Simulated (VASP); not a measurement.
# MgO (Fm-3m) in VASP: a series of runs

Runs on MgO. Level: LDA. Tasks: relaxation of cell and atoms.

All numbers are computed with VASP 6.6.1; they aren't measurements. Logs are shortened: lines on timing, memory, paths and dates and some standing lists are left out, and cuts for length are marked.

### Step 1. The cell of the first run

Symmetry: Fm-3m, No. 225, cubic system. The conventional cell has a = 4.159 Å, b = 4.159 Å, c = 4.159 Å, α = 90.00°, β = 90.00°, γ = 90.00°. Mg (site symmetry m-3m) has 6 O at 2.08 Å within 2.8 Å. O (site symmetry m-3m) has 6 Mg at 2.08 Å within 2.8 Å.

### Step 2. Relaxation of cell and atoms, LDA

Contents of INCAR:

```
SYSTEM = MgO
  PREC = Accurate
  ENCUT = 600
  EDIFF = 1E-6
  ISMEAR = 0
  SIGMA = 0.02
  LREAL = .False.
  LASPH = .True.
  NELM = 80
  ALGO = Normal
  ISIF = 3
  LWAVE = .False.
  LCHARG = .False.
  GGA = CA
  IBRION = 2
  NSW = 100
  EDIFFG = -0.005
```

Contents of KPOINTS:

```
regular mesh
0
Gamma
  10 10 10
  0 0 0
```

Contents of POSCAR:

```
MgO
1.0
    0.0000000000      2.0796349157      2.0796349157
    2.0796349157      0.0000000000      2.0796349157
    2.0796349157      2.0796349157      0.0000000000
Mg O
1 1
Direct
    0.0000000000      0.0000000000      0.0000000000
    0.5000000000      0.5000000000      0.5000000000
```

Potentials or basis: VASP PAW LDA potentials, release 64 (Mg, O).

On the command line:

```
> cat potpaw_LDA.64/Mg/POTCAR potpaw_LDA.64/O/POTCAR > POTCAR
> mpirun -np 1 vasp_std > vasp.out
```

OUTCAR:

```text
SYSTEM = MgO
   PREC = Accurate
   ENCUT = 600
   EDIFF = 1E-6
   ISMEAR = 0
   LREAL = .False.
   LASPH = .True.
   NELM = 80
   ISIF = 3
   GGA = CA
   IBRION = 2
   NSW = 100
   EDIFFG = -0.005

 ion  position               nearest neighbor table
   1  0.000  0.000  0.000-   2 2.08   2 2.08   2 2.08   2 2.08   2 2.08   2 2.08
   2  0.500  0.500  0.500-   1 2.08   1 2.08   1 2.08   1 2.08   1 2.08   1 2.08

  LATTYP: Found a face centered cubic cell.
 ALAT       =     4.1592698314

  Lattice vectors:

 A1 = (   0.0000000000,   2.0796349157,   2.0796349157)
 A2 = (   2.0796349157,   0.0000000000,   2.0796349157)
 A3 = (   2.0796349157,   2.0796349157,   0.0000000000)

Analysis of symmetry for initial positions (statically):
=====================================================================
 Subroutine PRICEL returns:
 Original cell was already a primitive cell.

 Routine SETGRP: Setting up the symmetry group for a
 face centered cubic supercell.

 Subroutine GETGRP returns: Found 48 space group operations
 (whereof 48 operations were pure point group operations)
 out of a pool of 48 trial point group operations.

The static configuration has the point symmetry O_h .

Analysis of symmetry for dynamics (positions and initial velocities):
=====================================================================
 Subroutine PRICEL returns:
 Original cell was already a primitive cell.

 Routine SETGRP: Setting up the symmetry group for a
 face centered cubic supercell.

 Subroutine GETGRP returns: Found 48 space group operations
 (whereof 48 operations were pure point group operations)
 out of a pool of 48 trial point group operations.

The dynamic configuration has the point symmetry O_h .

 Subroutine INISYM returns: Found 48 space group operations
 (whereof 48 operations are pure point group operations),
 and found     1 'primitive' translations

----------------------------------------------------------------------------------------

                                     Primitive cell

  volume of cell :      17.9883

  direct lattice vectors                    reciprocal lattice vectors
     0.000000000  2.079634916  2.079634916    -0.240426815  0.240426815  0.240426815
     2.079634916  0.000000000  2.079634916     0.240426815 -0.240426815  0.240426815
     2.079634916  2.079634916  0.000000000     0.240426815  0.240426815 -0.240426815

  length of vectors
     2.941047903  2.941047903  2.941047903     0.416431460  0.416431460  0.416431460

  position of ions in fractional coordinates (direct lattice)
     0.000000000  0.000000000  0.000000000
     0.500000000  0.500000000  0.500000000

  ion indices of the primitive-cell ions
   primitive index   ion index
                 1           1
                 2           2

----------------------------------------------------------------------------------------

 KPOINTS: regular mesh

Automatic generation of k-mesh.
 Grid dimensions read from file:
 generate k-points for:   10   10   10

 Generating k-lattice:

  Cartesian coordinates                     Fractional coordinates (reciprocal lattice)
    -0.024042682  0.024042682  0.024042682     0.100000000  0.000000000  0.000000000
     0.024042682 -0.024042682  0.024042682     0.000000000  0.100000000  0.000000000
     0.024042682  0.024042682 -0.024042682     0.000000000  0.000000000  0.100000000

  Length of vectors
     0.041643146  0.041643146  0.041643146

  Shift w.r.t. Gamma in fractional coordinates (k-lattice)
     0.000000000  0.000000000  0.000000000

 Subroutine IBZKPT returns following result:
 ===========================================

 Found     47 irreducible k-points:

 Following reciprocal coordinates:
            Coordinates               Weight
  0.000000  0.000000  0.000000      1.000000
  0.100000  0.000000  0.000000      8.000000
  0.200000  0.000000  0.000000      8.000000
  0.300000  0.000000  0.000000      8.000000
  0.400000  0.000000  0.000000      8.000000
  0.500000  0.000000  0.000000      4.000000
[... 16 lines left out ...]
  0.300000  0.300000  0.000000      6.000000
  0.400000  0.300000  0.000000     24.000000
 [... further k-points ...]
   k-points           NKPTS =     47   k-points in BZ     NKDIM =     47   number of bands    NBANDS=      8
   number of dos      NEDOS =    301   number of ions     NIONS =      2
   total plane-waves  NPLWV =  13824
   dimension x,y,z NGX =    24 NGY =   24 NGZ =   24
   dimension x,y,z NGXF=    48 NGYF=   48 NGZF=   48
   ions per type =               1   1
   NGX,Y,Z   is equivalent  to a cutoff of  13.57, 13.57, 13.57 a.u.
   NGXF,Y,Z  is equivalent  to a cutoff of  27.13, 27.13, 27.13 a.u.
 SYSTEM =  MgO
   PREC   = accura    normal or accurate (medium, high low for compatibility)
   ISTART =      0    job   : 0-new  1-cont  2-samecut
   ICHARG =      2    charge: 1-file 2-atom 10-const
   ISPIN  =      1    spin polarized calculation?
   LNONCOLLINEAR =      F non collinear calculations
   LSORBIT =      F    spin-orbit coupling
   LASPH  =      T    aspherical Exc in radial PAW
   ENCUT  =  600.0 eV  44.10 Ry    6.64 a.u.   5.87  5.87  5.87*2*pi/ulx,y,z
   NELM   =     80;   NELMIN=  2; NELMDL= -5     # of ELM steps
   EDIFF  = 0.1E-05   stopping-criterion for ELM
   LREAL  =      F    real-space projection
   EDIFFG = -.5E-02   stopping-criterion for IOM
   NSW    =    100    number of steps for IOM
   IBRION =      2    ionic relax: 0-MD 1-quasi-New 2-CG
   NFREE  =      1    steps in history (QN), initial steepest desc. (CG)
   ISIF   =      3    stress and relaxation
   ISYM   =      2    0-nonsym 1-usesym 2-fastsym
   POTIM  = 0.5000    time-step for ionic-motion
   TEBEG  =    0.0;   TEEND  =   0.0 temperature during run
   PSTRESS=    0.0 pullay stress
   NELECT =       8.0000    total number of electrons
   NUPDOWN=      -1.0000    fix difference up-down
   EMIN   =  10.00;   EMAX   =-10.00  energy-range for DOS
   EFERMI =   0.00;   METHOD = LEGACY
   ISMEAR =     0;   SIGMA  =   0.02  broadening in eV -4-tet -1-fermi 0-gaus
   EFERMI_NEDOS =   21; number of points for ismear=-14 and -15
   IALGO  =     38    algorithm
   IMIX   =      4    mixing-type and parameters
     AMIX     =   0.40;   BMIX     =  1.00
     AMIX_MAG =   1.60;   BMIX_MAG =  1.00
  volume/ion in A,a.u.               =       8.99        60.70
  Fermi-wavevector in a.u.,A,eV,Ry     =   1.249610  2.361420 21.245830  1.561524
  Thomas-Fermi vector in A             =   2.383642
   LORBIT       =      0    0 simple, 1 ext, 2 COOP (PROOUT), +10 PAW based schemes
   GGA     = CA    functional components
   LHFCALC =     F    Hartree Fock is set to
   AEXX    =    0.0000 exact exchange contribution
   IVDW    =     0    specifies the selected vdW correction
   LEPSILON=     F    determine dielectric tensor
   LRPA    =     F    only Hartree local field effects (RPA)
 conjugate gradient relaxation of ions
 non-spin polarized calculation
 Gauss-broadening in eV      SIGMA  =   0.02
  energy-cutoff  :      600.00
  volume of cell :       17.99
 maximum number of plane-waves:       620
   NGX = 11   NGY = 11   NGZ = 11

--------------------------------------- Ionic step        1  -------------------------------------------

 number of electron       8.0000000 magnetization

 Free energy of the ion-electron system (eV)
  ---------------------------------------------------
  ext. energy  EPLUGINS =         0.00000000
  ---------------------------------------------------
  free energy    TOTEN  =       -13.44823546 eV

  energy without entropy =      -13.44823546  energy(sigma->0) =      -13.44823546

------------------------ aborting loop because EDIFF is reached ----------------------------------------

  FORCE on cell =-STRESS in cart. coord.  units (eV):
  Direction    XX          YY          ZZ          XY          YZ          ZX
  --------------------------------------------------------------------------------------
  -------------------------------------------------------------------------------------
  Total       -0.2175400     -0.2175400     -0.2175400      0.0000000     -0.0000000      0.0000000
  in kB      -19.3757418    -19.3757418    -19.3757418      0.0000000     -0.0000000      0.0000000
  external PRESSURE =     -19.3757418 kB  Pullay stress =       0.0000000 kB

 VOLUME and BASIS-vectors are now :
 -----------------------------------------------------------------------------
  energy-cutoff  :      600.00
  volume of cell :       17.99
      direct lattice vectors                 reciprocal lattice vectors
     0.000000000  2.079634916  2.079634916    -0.240426815  0.240426815  0.240426815
     2.079634916  0.000000000  2.079634916     0.240426815 -0.240426815  0.240426815
     2.079634916  2.079634916  0.000000000     0.240426815  0.240426815 -0.240426815
[... 37 lines left out ...]
 POSITION                                       TOTAL-FORCE (eV/Angst)
 -----------------------------------------------------------------------------------
      2.06872      0.00000      2.06872        -0.000000      0.000000     -0.000000
      2.06872      2.06872      2.06872         0.000000     -0.000000      0.000000
 -----------------------------------------------------------------------------------
    total drift:                               -0.000000     -0.000000      0.000000

  FREE ENERGIE OF THE ION-ELECTRON SYSTEM (eV)
  ---------------------------------------------------
  free  energy   TOTEN  =       -13.4492758550 eV

  energy  without entropy=      -13.4492758550  energy(sigma->0) =      -13.44927585

--------------------------------------- Ionic step        3  -------------------------------------------

 number of electron       7.9999999 magnetization

 Free energy of the ion-electron system (eV)
  ---------------------------------------------------
  ext. energy  EPLUGINS =         0.00000000
  ---------------------------------------------------
  free energy    TOTEN  =       -13.44948084 eV

  energy without entropy =      -13.44948084  energy(sigma->0) =      -13.44948084

 E-fermi :   3.3968     XC(G=0): -11.8308

 val. band max:        3.2611820819   @ k =   0.0000   0.0000   0.0000
 cond. band min:       8.4135115436   @ k =   0.0000   0.0000   0.0000
 fundamental gap:      5.1523294616
 Fermi energy:         3.3967575618

 k-point     1 :       0.0000    0.0000    0.0000
  band No.  band energies     occupation
      1     -14.0050      2.00000
      2       3.2612      2.00000
      3       3.2612      2.00000
      4       3.2612      2.00000
      5       8.4135      0.00000
      6      19.0555      0.00000
      7      19.0555      0.00000
      8      19.0555      0.00000

 k-point     2 :       0.1000    0.0000    0.0000
  band No.  band energies     occupation
      1     -13.8855      2.00000
      2       2.5927      2.00000
      3       3.1861      2.00000
      4       3.1861      2.00000
      5       9.0305      0.00000
      6      17.8160      0.00000
      7      19.3139      0.00000
      8      19.3139      0.00000
[... 221 lines left out ...]
 k-point    23 :       0.3000    0.3000    0.0000
  band No.  band energies     occupation
      1     -12.8742      2.00000
      2      -0.0642      2.00000
      3       2.2538      2.00000
      4       2.2538      2.00000
      5      12.4987      0.00000
      6      13.5513      0.00000
      7      17.9345      0.00000
      8      21.4880      0.00000

 k-point    24 :       0.4000    0.3000    0.0000
  band No.  band energies     occupation
      1     -12.5867      2.00000
      2      -0.5318      2.00000
      3       1.8581      2.00000
      4       2.0957      2.00000
      5      13.0408      0.00000
      6      13.4723      0.00000
      7      17.1109      0.00000
      8      21.7685      0.00000

 [... further k-points ...]

------------------------ aborting loop because EDIFF is reached ----------------------------------------

  FORCE on cell =-STRESS in cart. coord.  units (eV):
  Direction    XX          YY          ZZ          XY          YZ          ZX
  --------------------------------------------------------------------------------------
  -------------------------------------------------------------------------------------
  Total        0.0008773      0.0008773      0.0008773      0.0000000      0.0000000      0.0000000
  in kB        0.0790272      0.0790272      0.0790272      0.0000000      0.0000000      0.0000000
  external PRESSURE =       0.0790272 kB  Pullay stress =       0.0000000 kB

 VOLUME and BASIS-vectors are now :
 -----------------------------------------------------------------------------
  energy-cutoff  :      600.00
  volume of cell :       17.79
      direct lattice vectors                 reciprocal lattice vectors
     0.000000000  2.071816295  2.071816295    -0.241334138  0.241334138  0.241334138
     2.071816295  0.000000000  2.071816295     0.241334138 -0.241334138  0.241334138
     2.071816295  2.071816295  0.000000000     0.241334138  0.241334138 -0.241334138

 POSITION                                       TOTAL-FORCE (eV/Angst)
 -----------------------------------------------------------------------------------
      0.00000      0.00000      0.00000         0.000000      0.000000     -0.000000
      2.07182      2.07182      2.07182        -0.000000     -0.000000      0.000000
 -----------------------------------------------------------------------------------
    total drift:                               -0.000000     -0.000000      0.000000

  FREE ENERGIE OF THE ION-ELECTRON SYSTEM (eV)
  ---------------------------------------------------
  free  energy   TOTEN  =       -13.4494808355 eV

  energy  without entropy=      -13.4494808355  energy(sigma->0) =      -13.44948084

 reached required accuracy - stopping structural energy minimisation
```

Wall time 5.3 s (1 thread of Intel Xeon 6975P-C (Granite Rapids), shared host); peak memory 0.13 GiB.

Results:

```
Free energy                            : -13.4495 eV
Relaxed volume                         : 8.89 Å³/atom
Relaxed cell                           : a = 2.930 Å, b = 2.930 Å, c = 2.930 Å, α = 60.00°, β = 60.00°, γ = 60.00°
Space group after relaxing (to 0.05 Å) : Fm-3m (No. 225)
Energy gained by relaxing              : 0.6 meV/atom
Ionic steps                            : 3
Pressure after relaxing                : 0.0 GPa
Band gap on the k mesh                 : 5.15 eV, direct
```

The path:
| step | energy change (eV) | largest force (eV/Å) | pressure (GPa) | volume (Å³) |
| --- | --- | --- | --- | --- |
| 1 | 0.0000 | 0.0000 | -1.94 | 17.99 |
| 2 | -0.0010 | 0.0000 | 0.82 | 17.71 |
| 3 | -0.0012 | 0.0000 | 0.01 | 17.79 |

Final structure:
```cif
data_structure
_symmetry_space_group_name_H-M 'P 1'
_symmetry_Int_Tables_number 1
_cell_length_a 2.9300
_cell_length_b 2.9300
_cell_length_c 2.9300
_cell_angle_alpha 60.000
_cell_angle_beta 60.000
_cell_angle_gamma 60.000
_cell_volume 17.79
loop_
_atom_site_label
_atom_site_type_symbol
_atom_site_fract_x
_atom_site_fract_y
_atom_site_fract_z
_atom_site_occupancy
Mg1 Mg 0.00000 0.00000 0.00000 1
O1 O 0.50000 0.50000 0.50000 1
```

### Step 3. Relaxation of cell and atoms, LDA

Contents of INCAR:

```
PREC = Accurate ; ENCUT = 600
EDIFF = 1E-6 ; ISMEAR = 0
SIGMA = 0.01 ; LREAL = False
LASPH = True ; NELM = 100
ALGO = Normal ; ISIF = 3
LWAVE = False ; LCHARG = False
GGA = CA ; IBRION = 2
NSW = 80 ; EDIFFG = -0.001
```

Contents of KPOINTS:

```
regular mesh
0
Gamma
  10 10 10
```

POSCAR is that of step 2.

Potentials or basis: VASP PAW LDA potentials, release 64 (Mg, O).

On the command line:

```
> cat potpaw_LDA.64/Mg/POTCAR potpaw_LDA.64/O/POTCAR > POTCAR
> mpirun -np 1 vasp_std > vasp.out
```

It took 5 s on 1 thread of Intel Xeon 6975P-C (Granite Rapids), shared host; peak memory 0.13 GiB.

It converged, with:

| Quantity | Value |
| --- | --- |
| Free energy | -13.4495 eV |
| Relaxed volume | 8.89 Å³/atom |
| Relaxed cell | a = 2.930 Å, b = 2.930 Å, c = 2.930 Å, α = 60.00°, β = 60.00°, γ = 60.00° |
| Space group after relaxing (to 0.05 Å) | Fm-3m (No. 225) |
| Energy gained by relaxing | 0.6 meV/atom |
| Ionic steps | 3 |
| Pressure after relaxing | 0.0 GPa |
| Band gap on the k mesh | 5.15 eV, direct |

Step by step:
| step | energy change (eV) | largest force (eV/Å) | pressure (GPa) | volume (Å³) |
| --- | --- | --- | --- | --- |
| 1 | 0.0000 | 0.0000 | -1.94 | 17.99 |
| 2 | -0.0010 | 0.0000 | 0.82 | 17.71 |
| 3 | -0.0012 | 0.0000 | 0.01 | 17.79 |

Final structure:
```
CELL_PARAMETERS angstrom
0.00000 2.07182 2.07182
2.07182 0.00000 2.07182
2.07182 2.07182 0.00000
ATOMIC_POSITIONS crystal
Mg 0.00000 0.00000 0.00000
O 0.50000 0.50000 0.50000
```

Levels at points of the mesh, in eV from the valence-band top:
```tsv
k point	band 2	band 3	band 4	band 5	band 6	band 7
(0.00, 0.00, 0.00)	0.00	0.00	0.00	5.15	15.79	15.79
(0.50, 0.00, 0.00)	-4.92	-0.72	-0.72	8.05	12.96	16.51
(0.50, 0.50, 0.00)	-4.36	-1.44	-1.44	8.93	10.24	13.42
```

LDA usually gives volumes a few per cent too small. Zero-point motion and thermal expansion aren't in these numbers.

(Continued in part 2 of 2.)
